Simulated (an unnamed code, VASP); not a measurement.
# ZnSe in two plane-wave programs, part 2 of 2

Aim: how closely do two programs agree when they are given the same cell, functional and k mesh? The cell is taken from a series of runs on this material, whose earlier steps may have relaxed, scaled, displaced or heated it; both programs get it as it stands.

VASP 6.6.1 and the unnamed code.

So far: Set-up; the unnamed code: zone-centre phonons, PBEsol, pair 1; VASP: zone-centre phonons, PBEsol, pair 1.

### 3. VASP: zone-centre phonons, PBEsol, pair 1 (continued)

Level of this step: PBEsol; plane waves and PAW (Zn, Se) (VASP).

Numbers of over 12 decimals in the logs are rounded to 6 here.

OUTCAR, selected parts (step 3):

```text
ion  position               nearest neighbor table
   1  0.333  0.667  0.417-   2 2.34   2 2.34   2 2.34
   2  0.667  0.333  0.409-   1 2.34   1 2.34   1 2.34

  LATTYP: Found a hexagonal cell.
[... 45 lines left out ...]
     4.031410566  0.000000000  0.000000000     0.248052135  0.143212967  0.000000000
    -2.015705283  3.491303963  0.000000000     0.000000000  0.286425934  0.000000000
     0.000000000  0.000000000 24.200000000     0.000000000  0.000000000  0.041322314

 POSITION                                       TOTAL-FORCE (eV/Angst)
 -----------------------------------------------------------------------------------
     -0.00000      2.32754     10.09365         0.000000      0.000000      0.007222
      2.01571      1.16377      9.90635        -0.000000     -0.000000     -0.007222
 -----------------------------------------------------------------------------------
    total drift:                                0.000001     -0.000000      0.000104

 Eigenvectors and eigenvalues of the dynamical matrix
 ----------------------------------------------------

[... 6 lines left out ...]
             X         Y         Z           dx          dy          dz
     -0.000000  2.327536 10.093653    -0.000004   -0.740834    0.000000
      2.015705  1.163768  9.906347     0.000004    0.671688    0.000000

   3 f  =    4.316711 THz    27.122698 2PiTHz  143.989995 cm-1    17.852476 meV
             X         Y         Z           dx          dy          dz
     -0.000000  2.327536 10.093653     0.000000    0.000000   -0.142462
      2.015705  1.163768  9.906347     0.000000    0.000000   -0.989800

   4 f/i=    0.015186 THz     0.095415 2PiTHz    0.506542 cm-1     0.062803 meV
             X         Y         Z           dx          dy          dz
     -0.000000  2.327536 10.093653    -0.643564    0.192331   -0.000000
      2.015705  1.163768  9.906347    -0.709814    0.212130    0.000000

   5 f/i=    0.015186 THz     0.095415 2PiTHz    0.506542 cm-1     0.062803 meV
             X         Y         Z           dx          dy          dz
     -0.000000  2.327536 10.093653     0.192331    0.643564    0.000000
      2.015705  1.163768  9.906347     0.212130    0.709814    0.000000

   6 f/i=    6.372747 THz    40.041153 2PiTHz  212.571973 cm-1    26.355554 meV
             X         Y         Z           dx          dy          dz
     -0.000000  2.327536 10.093653     0.000000   -0.000000    0.989800
      2.015705  1.163768  9.906347     0.000000    0.000000   -0.142462

 ELASTIC MODULI CONTR FROM IONIC RELAXATION (kBar)
 Direction    XX          YY          ZZ          XY          YZ          ZX
 --------------------------------------------------------------------------------
 XX         -84.9137     -3.2871    -52.1542     -0.0000     -7.7408     -0.0000
 YY          -3.2871    -84.9137    -52.1542      0.0000      7.7408      0.0000
 ZZ         -52.1542    -52.1542    -61.6789     -0.0000     -0.0000      0.0000
 XY          -0.0000      0.0000     -0.0000    -40.8133     -0.0000     -8.7684
 YZ          -7.7408      7.7408     -0.0000     -0.0000     -1.4682     -0.0000
 ZX          -0.0000      0.0000      0.0000     -8.7684     -0.0000     -1.8838
 --------------------------------------------------------------------------------

 vacuum level on the upper side and lower side of the slab         0.738         1.123
```

The gap is read on the k-mesh alone, so it is an upper bound where the band edges lie off the mesh. Energies printed during the response cycles are not total energies of the cell. The PAW data sets were made with PBE, which is usual practice but a small mismatch for other functionals.

### 4. Comparison

Known differences besides the potentials themselves: fixed occupations in the unnamed code, narrow Gaussian smearing in VASP; the unnamed code cuts the interaction across the vacuum, VASP repeats the sheet with a dipole correction (LDIPOL); the data sets hold 28 valence electrons in the unnamed code (on its PAW soft_1 files) and 18 in VASP; the cutoff is 420 eV in the unnamed code and 500 eV in VASP; the unnamed code makes its cores anew for this functional, VASP keeps those of its PBE data sets. Total energies have different zeros and are not compared.

The two programs side by side:

```tsv
quantity	unnamed code	VASP	difference
frequency 1 of the sorted lists (cm⁻¹)	0.0	-212.6	+212.6
```

That frequency is where the two lists differ most. Here are all the zone-centre modes by rising frequency (cm⁻¹; imaginary ones negative). Three are rigid translations and should lie at zero:

```tsv
program	modes
unnamed code	0.0, 0.0, 0.0, 44.7, 272.6, 272.6
VASP	-212.6, -0.5, -0.5, 144.0, 275.4, 275.4
```

Not compared: the zone-centre modes one by one (VASP has an acoustic mode far from zero). Where the cell holds vacuum, a pressure given here is an average over it and none of the material.

### 5. The unnamed code: zone-centre phonons, PBEsol, pair 2

Second derivatives magnify differences that forces hide, and they need a tight electronic threshold.

The cell is taken from a series of runs on this material, whose earlier steps may have relaxed, scaled, displaced or heated it; both programs get it as it stands.

The input, input.yaml:

```yaml
crystal:
  lattice:
    - [4.0717246719, 0.0, 0.0]
    - [-2.0358623359, 3.4913039634, 0.0]
    - [0.0, 0.0, 24.2]
  atoms:
    - { symbol: Zn, position: [0.3326625562, 0.6653251124, 0.4157971086] }
    - { symbol: Se, position: [0.6673374438, 0.3346748876, 0.4106491724] }
  periodic: [true, true, false]
kpoints:
  mp_grid: { grid: [9, 9, 1] }
hamiltonian:
  xc: pbesol
  pseudopotentials: { kind: paw, paw: { folder: soft_1 }, xc_functional: pbe }
scf:
  occupations: { method: fixed }
output:
  eigenvalues: true
phonons:
  method: dfpt
```

Started as:

```bash
> dft run input.yaml --threads 4 --pin off --max-ram 16384MiB --backend cpu --events-out ev --progress --plain --runs-dir out
```

What it wrote:

```text
zone centre: on kpoints.mp_grid the ground state, and the responses unless they are solved on pairs of k-points, stand on 25 of the mesh's 81 k-points, reduced under 2 symmetry operations, with k and −k counted as one. Each operation leaves every solved displacement unchanged or reverses it
[...]
Crystal: 2 atoms, lattice volume = 344.018 Å³
[...]
k-point 2: bands = [... 10 lower, -11.8322, -8.3156, -7.0443, -6.7524, -2.5153, -0.4773 (-0.4775°), -0.0434, 0.6962]
  k-point 24: bands = [... 10 lower, -11.7955, -9.6993, -8.0365, -6.4063, -1.2922, -0.6308, 0.6268, 1.3958]
  ° read free of the cell's end (the report's vacuum.weakly_bound_levels)
[...]
ASR residual: 4.100e-4 → 0.000e0 eV/Å²; symmetrization residual: 1.424e-5 eV/Å²
  ASR residual per site (eV/Å²): 4.10e-4 9.23e-5
  Γ frequencies (cm⁻¹): 0.00 0.00 0.00 30.10 267.96 268.57
[...]
[key lines of the parts left out:]
SCF converged after 12 iterations
Free energy (F): -8705.832205 eV
Fermi energy:    -5.993310 eV
```

Wall time 37 s (4 threads of Arm Neoverse V2, shared host); peak memory 1.1 GiB.

### 6. VASP: zone-centre phonons, PBEsol, pair 2

The same cell, functional and mesh now go to VASP, with its own data sets.

The input, INCAR:

```
SYSTEM = ZnSe
PREC = Accurate
ENCUT = 500
EDIFF = 1E-08
NELM = 120
ISMEAR = 0
SIGMA = 0.01
LREAL = .FALSE.
ALGO = Normal
GGA = PS
NBANDS = 15
LORBIT = 11
LWAVE = .FALSE.
LCHARG = .FALSE.
ISIF = 2
LDIPOL = .TRUE.
IDIPOL = 3
DIPOL = 0.5 0.5 0.413
LVHAR = .TRUE.
IBRION = 8
LASPH = .TRUE.
GGA_COMPAT = .FALSE.
EFERMI = MIDGAP
NELMDL = -8
KPAR = 2
```

The input, POSCAR:

```
ZnSe
1.0
    4.0717246719      0.0000000000      0.0000000000
   -2.0358623359      3.4913039634      0.0000000000
    0.0000000000      0.0000000000     24.2000000000
Zn Se
1 1
Direct
    0.3326625562      0.6653251124      0.4157971086
    0.6673374438      0.3346748876      0.4106491724
```

The input, KPOINTS:

```
Automatic mesh
0
Gamma
9 9 1
0 0 0
```

Potentials, in the order of the species: Zn and Se (PBE family, release 64).

Started as:

```bash
> mpirun -np 2 vasp_std
```

What it wrote:

```text
[banner, memory and clock lines left out]
running    2 mpi-ranks, on    1 nodes
[...]
[... a notice as in an earlier step ...]

 LDA part: xc-table for (Slater+PW92), standard interpolation
 POSCAR, INCAR and KPOINTS ok, starting setup
[...]
entering main loop
       N       E                     dE             d eps       ncg     rms          rms(c)
DAV:   1     0.923597191060E+02    0.92360E+02   -0.59773E+03   758   0.803E+02
DAV:   2     0.450057592365E+01   -0.87859E+02   -0.84636E+02   951   0.180E+02
DAV:   3    -0.627393961983E+01   -0.10775E+02   -0.10712E+02   848   0.601E+01
DAV:   4    -0.659883272860E+01   -0.32489E+00   -0.32442E+00   974   0.112E+01
[...]
DAV:  26    -0.614225481221E+01   -0.41230E-07    0.57213E-10   746   0.110E-04    0.222E-05
DAV:  27    -0.614225483954E+01   -0.27332E-07    0.49559E-10   697   0.676E-05    0.497E-06
DAV:  28    -0.614225484465E+01   -0.51073E-08    0.89677E-10   676   0.381E-05
   1 F= -.61422548E+01 E0= -.61422548E+01  d E =0.000000E+00
[...]
RMM:  13    -0.826624826633E-01    0.20070E-07    0.56769E-10  1361   0.125E-05    0.237E-06
RMM:  14    -0.826625014881E-01   -0.18825E-07    0.86699E-10  1337   0.114E-05    0.852E-07
RMM:  15    -0.826624934632E-01    0.80249E-08    0.67662E-10  1342   0.994E-06    0.585E-07
 first order change of Fermi-energy   0.10990E+01
 force on displaced ion       2 direction 2 :  -0.000  -9.649   0.004
 Linear response progress:
  Degree of freedom:   6/  6
       N       E                     dE             d eps       ncg     rms          rms(c)
RMM:   1    -0.103131428765E+00   -0.10313E+00    0.40684E-02  1813   0.116E+00
RMM:   2    -0.102974425728E+00    0.15700E-03   -0.10346E-03  1313   0.240E-01    0.751E-02
RMM:   3    -0.102559818819E+00    0.41461E-03   -0.61862E-04  1375   0.108E-01    0.392E-02
RMM:   4    -0.102601447990E+00   -0.41629E-04   -0.28221E-04  1407   0.626E-02    0.147E-02
[...]
RMM:  21    -0.103023584300E+00   -0.32998E-07    0.96079E-09  1288   0.135E-05    0.291E-07
RMM:  22    -0.103023603463E+00   -0.19163E-07    0.95421E-09  1274   0.135E-05    0.114E-07
RMM:  23    -0.103023605252E+00   -0.17885E-08   -0.42216E-09  1260   0.133E-05    0.895E-08
 first order change of Fermi-energy  -0.20493E+00
 force on displaced ion       2 direction 3 :   0.000   0.006  -5.441
 Linear response finished
```

Parts of OUTCAR (step 6):

```text
  Total       -0.2949984     -0.0628502     -0.0022853     -0.0000000     -0.0003486     -0.0000000
  in kB       -1.3738799     -0.2927086     -0.0106434     -0.0000000     -0.0016237     -0.0000000
  external PRESSURE =      -0.5590773 kB  Pullay stress =       0.0000000 kB

 POSITION                                       TOTAL-FORCE (eV/Angst)
 -----------------------------------------------------------------------------------
      0.00000      2.32285     10.06229         0.000000      0.000530      0.004573
      2.03586      1.16845      9.93771        -0.000000     -0.000530     -0.004573
 -----------------------------------------------------------------------------------
    total drift:                               -0.000001      0.001086      0.001092

[... 2 further parts left out ...]
```

### 7. Side by side

What differs besides the data sets and the points named for the pairs above, as far as they apply: the data sets hold 28 valence electrons in the unnamed code (on its PAW soft_1 files) and 18 in VASP. Total energies have different zeros and are not compared.

Both answers:

```tsv
quantity	unnamed code	VASP	difference
frequency 1 of the sorted lists (cm⁻¹)	0.0	-213.8	+213.8
```

That frequency is where the two lists differ most. Here are all the zone-centre modes by rising frequency (cm⁻¹; imaginary ones negative). Three are rigid translations and should lie at zero:

```tsv
program	modes
unnamed code	0.0, 0.0, 0.0, 30.1, 268.0, 268.6
VASP	-213.8, -0.8, -0.8, 142.2, 271.1, 271.8
```

Not compared: the zone-centre modes one by one (VASP has an acoustic mode far from zero). Where the cell holds vacuum, a pressure given here is an average over it and none of the material.

### 8. VASP: zone-centre phonons, PBEsol, pair 3

Second derivatives magnify differences that forces hide, and they need a tight electronic threshold.

INCAR is that of step 6.

The input, POSCAR:

```
ZnSe
1.0
    4.0314105662      0.0000000000      0.0000000000
   -2.0157052831      3.5262170030      0.0000000000
    0.0000000000      0.0000000000     24.2000000000
Zn Se
1 1
Direct
    0.3339941520      0.6679883040      0.4158107180
    0.6660058480      0.3320116960      0.4106355630
```

KPOINTS is that of step 6.

Started as:

```bash
> mpirun -np 2 vasp_std
```

What it wrote:

```text
[... set-up lines as in an earlier step ...]
 entering main loop
       N       E                     dE             d eps       ncg     rms          rms(c)
DAV:   1     0.930889665792E+02    0.93089E+02   -0.59424E+03   758   0.806E+02
DAV:   2     0.487606496854E+01   -0.88213E+02   -0.83782E+02   959   0.180E+02
DAV:   3    -0.629091999372E+01   -0.11167E+02   -0.11105E+02   906   0.606E+01
DAV:   4    -0.659909317070E+01   -0.30817E+00   -0.30774E+00   953   0.111E+01
[...]
DAV:  26    -0.614225318059E+01   -0.41464E-07    0.58589E-10   746   0.116E-04    0.218E-05
DAV:  27    -0.614225320768E+01   -0.27085E-07    0.50378E-10   704   0.683E-05    0.536E-06
DAV:  28    -0.614225321273E+01   -0.50511E-08    0.91134E-10   669   0.427E-05
   1 F= -.61422532E+01 E0= -.61422532E+01  d E =0.000000E+00
 Linear response reoptimize wavefunctions to high precision
DAV:   1    -0.614225321435E+01   -0.16209E-08    0.95809E-10   627   0.418E-05
DAV:   2    -0.614225321431E+01    0.41837E-10    0.98501E-10   662   0.669E-06
 Linear response DOF=           6
 Linear response progress:
[...]
RMM:  11    -0.828546632523E-01   -0.13187E-06   -0.22021E-10  1345   0.373E-05    0.108E-05
RMM:  12    -0.828546480077E-01    0.15245E-07    0.32423E-10  1439   0.219E-05    0.199E-06
RMM:  13    -0.828546457171E-01    0.22906E-08   -0.17243E-10  1344   0.122E-05    0.981E-07
 first order change of Fermi-energy  -0.10928E+01
 force on displaced ion       2 direction 2 :   0.000  -9.608  -0.007
 Linear response progress:
  Degree of freedom:   6/  6
       N       E                     dE             d eps       ncg     rms          rms(c)
RMM:   1    -0.103124654503E+00   -0.10312E+00    0.40748E-02  1814   0.116E+00
RMM:   2    -0.102973507454E+00    0.15115E-03   -0.10262E-03  1312   0.239E-01    0.751E-02
RMM:   3    -0.102558825354E+00    0.41468E-03   -0.61848E-04  1375   0.108E-01    0.392E-02
RMM:   4    -0.102600437265E+00   -0.41612E-04   -0.28167E-04  1404   0.627E-02    0.147E-02
[...]
RMM:  21    -0.103022657955E+00   -0.32218E-07    0.89526E-10  1297   0.154E-05    0.305E-07
RMM:  22    -0.103022679703E+00   -0.21749E-07   -0.10925E-08  1284   0.155E-05    0.120E-07
RMM:  23    -0.103022681830E+00   -0.21269E-08   -0.13848E-08  1262   0.154E-05    0.102E-07
 first order change of Fermi-energy  -0.20672E+00
 force on displaced ion       2 direction 3 :  -0.000  -0.006  -5.443
 Linear response finished
```

OUTCAR, selected parts (step 8):

```text
  Total       -0.0619423     -0.2972319     -0.0021516      0.0000000      0.0003681      0.0000000
  in kB       -0.2884804     -1.3842821     -0.0100207      0.0000000      0.0017142      0.0000000
  external PRESSURE =      -0.5609277 kB  Pullay stress =       0.0000000 kB

 POSITION                                       TOTAL-FORCE (eV/Angst)
 -----------------------------------------------------------------------------------
      0.00000      2.35547     10.06262        -0.000000     -0.000370      0.004472
      2.01571      1.17075      9.93738         0.000000      0.000370     -0.004472
 -----------------------------------------------------------------------------------
    total drift:                                0.000001     -0.000902      0.001016

[... 1 part as in an earlier step ...]

[... 1 further part left out ...]
```

### 9. The unnamed code: zone-centre phonons, PBEsol, pair 3

The same cell, functional and mesh now go to the unnamed code, which takes its cutoff from its data sets.

The cell is taken from a series of runs on this material, whose earlier steps may have relaxed, scaled, displaced or heated it; both programs get it as it stands.

input.yaml, the sections that differ from step 5:

```yaml
crystal:
  lattice:
    - [4.0314105662, 0.0, 0.0]
    - [-2.0157052831, 3.526217003, 0.0]
    - [0.0, 0.0, 24.2]
  atoms:
    - { symbol: Zn, position: [0.333994152, 0.667988304, 0.415810718] }
    - { symbol: Se, position: [0.666005848, 0.332011696, 0.410635563] }
  periodic: [true, true, false]
# kpoints, hamiltonian, scf, output, phonons: as in step 5
```

Started as:

```bash
> dft run input.yaml --threads 4 --pin off --max-ram 16384MiB --backend cpu --events-out ev --progress --plain --runs-dir out
```

What it wrote:

```text
[...]
Crystal: 2 atoms, lattice volume = 344.018 Å³
Basis set: ecut = 420 eV, 6733 PW (Γ), exchange–correlation on 60×60×324 points (8 copies of the dense FFT grid, shifted against one another)
Bands: 18, of which v1, the nominal top of the filled ones, is band 14 counted from 1 (13 counted from 0)
Symmetry: 2 space group operations
k-points: 25 of 81 (time reversal used)
[...]
k-point 2: bands = [... 10 lower, -11.8345, -8.3775, -7.0514, -6.6607, -2.4362, -0.4860 (-0.4862°), -0.0465, 0.6682]
  k-point 24: bands = [... 10 lower, -11.7864, -9.6914, -8.0650, -6.3941, -1.2965, -0.7119, 0.5420, 1.3548]
  ° read free of the cell's end (the report's vacuum.weakly_bound_levels)
[...]
ASR residual: 1.187e-4 → 0.000e0 eV/Å²; symmetrization residual: 2.014e-5 eV/Å²
  ASR residual per site (eV/Å²): 3.74e-5 1.19e-4
  Γ frequencies (cm⁻¹): 0.00 0.00 0.00 30.34 267.99 268.49
[...]
[key lines of the parts left out:]
SCF converged after 11 iterations
Free energy (F): -8705.832201 eV
Fermi energy:    -5.992073 eV
```

Elapsed: 32 s, on 4 threads of Arm Neoverse V2, shared host; peak memory 1.1 GiB.

### 10. Side by side

What differs besides the data sets and the points named for the pairs above, as far as they apply: the data sets hold 28 valence electrons in the unnamed code (on its PAW soft_1 files) and 18 in VASP. Total energies have different zeros and are not compared.

The two programs side by side:

```tsv
quantity	unnamed code	VASP	difference
frequency 1 of the sorted lists (cm⁻¹)	0.0	-213.7	+213.7
```

That frequency is where the two lists differ most. Here are all the zone-centre modes by rising frequency (cm⁻¹; imaginary ones negative). Three are rigid translations and should lie at zero:

```tsv
program	modes
unnamed code	0.0, 0.0, 0.0, 30.3, 268.0, 268.5
VASP	-213.7, -0.9, -0.8, 142.2, 271.1, 271.7
```

Not compared: the zone-centre modes one by one (VASP has an acoustic mode far from zero). Where the cell holds vacuum, a pressure given here is an average over it and none of the material.

### 11. Summary of results

| Item | Value |
| --- | --- |
| difference in frequency 1 of the sorted lists (zone-centre phonons, PBEsol, pair 1) | 213 cm⁻¹ |
| difference in frequency 1 of the sorted lists (zone-centre phonons, PBEsol, pair 2) | 214 cm⁻¹ |
| difference in frequency 1 of the sorted lists (zone-centre phonons, PBEsol, pair 3) | 214 cm⁻¹ |

In words: The difference in frequency 1 of the sorted lists is 213 cm⁻¹ (zone-centre phonons, PBEsol, pair 1). The data sets hold unlike numbers of valence electrons (28 in the unnamed code and 18 in VASP), so part of the differences may come from the potentials. What causes the difference of the zone-centre phonons, PBEsol, pair 1 pair stays open here. What causes the difference of the zone-centre phonons, PBEsol, pair 2 pair stays open here. What causes the difference of the zone-centre phonons, PBEsol, pair 3 pair stays open here. How closely two codes agree says nothing of how well the functional describes the real material.

### Rerun: the dipole correction in a response run

The input of VASP's phonon run in step 8 combines linear response (IBRION = 8) with the dipole correction (LDIPOL). VASP doesn't warn of that, but in this version the combination can spoil the modes that move atoms along the normal. The modes show it: a free slab can be moved in any direction at no cost, so three of them must be zero, yet only two lie within 10 cm⁻¹ of zero.

The rerun leaves the dipole correction out. Changes to INCAR:

```diff
-LDIPOL = .TRUE.
-IDIPOL = 3
-DIPOL = 0.5 0.5 0.413
-LVHAR = .TRUE.
-KPAR = 2
+KPAR = 4
```

KPAR shares the k points among the ranks. Before and after:

| run | LDIPOL |
| --- | --- |
| first run | on |
| rerun | off |
| finite displacements | on |

The modes in cm⁻¹, with imaginary ones negative and each column sorted, so that a row need not be the same vibration throughout:

| no. | first run | rerun | finite displacements | unnamed code, unchanged |
| --- | --- | --- | --- | --- |
| 1 | -213.7 | -0.9 | -0.7 | 0.0 |
| 2 | -0.9 | -0.9 | -0.6 | 0.0 |
| 3 | -0.8 | -0.3 | -0.5 | 0.0 |
| 4 | 142.2 | 23.8 | 25.3 | 30.3 |
| 5 | 271.1 | 271.1 | 270.9 | 268.0 |
| 6 | 271.7 | 271.7 | 271.4 | 268.5 |

Finite displacements (IBRION = 6) are an independent check, and do work with the dipole correction. Row by row, the rerun and that check differ by at most 1.6 cm⁻¹. Differences are taken before rounding. The first run was on 2 MPI ranks of Intel Xeon 6975P-C (Granite Rapids), shared host. The new runs used another build of VASP 6.6.1, on 4 MPI ranks of AMD EPYC (Zen 4) in a virtual machine, shared host.

Other runs of this study shared this setting, and were rerun too (modes are numbered from the lowest):

| run | quantity | first | rerun |
| --- | --- | --- | --- |
| PBEsol phonon run, first cell vector 4.031 Å | mode 1 (cm⁻¹) | -212.6 | -0.9 |
|  | mode 4 (cm⁻¹) | 144.0 | 41.7 |
| PBEsol phonon run, first cell vector 4.072 Å (step 6) | mode 1 (cm⁻¹) | -213.8 | -1.1 |
|  | mode 4 (cm⁻¹) | 142.2 | 22.8 |

Row by row, the first run and the rerun differ most at no. 1 (-213.7 against -0.9 cm⁻¹) and no. 4 (142.2 against 23.8 cm⁻¹). Row by row, the rerun and the unnamed code differ most at no. 4 (23.8 against 30.3 cm⁻¹). The new values replace the first ones. The other numbers above are still those of the first settings.

[Lines on the potential files, build, host, timing and source positions are cut from VASP's logs without a mark.]

[Logs are printed without paths, hosts, clocks, repeated set-up lines and the standing remarks that a program may print on its own settings, such as how far it seeks lower states.]

[Hosts, paths, dates, database ids (printed as entryN), source tags and the programs' standing remarks are cut or masked in the printed files.]

[VASP runs that did not converge can be left out without a line of their own.]
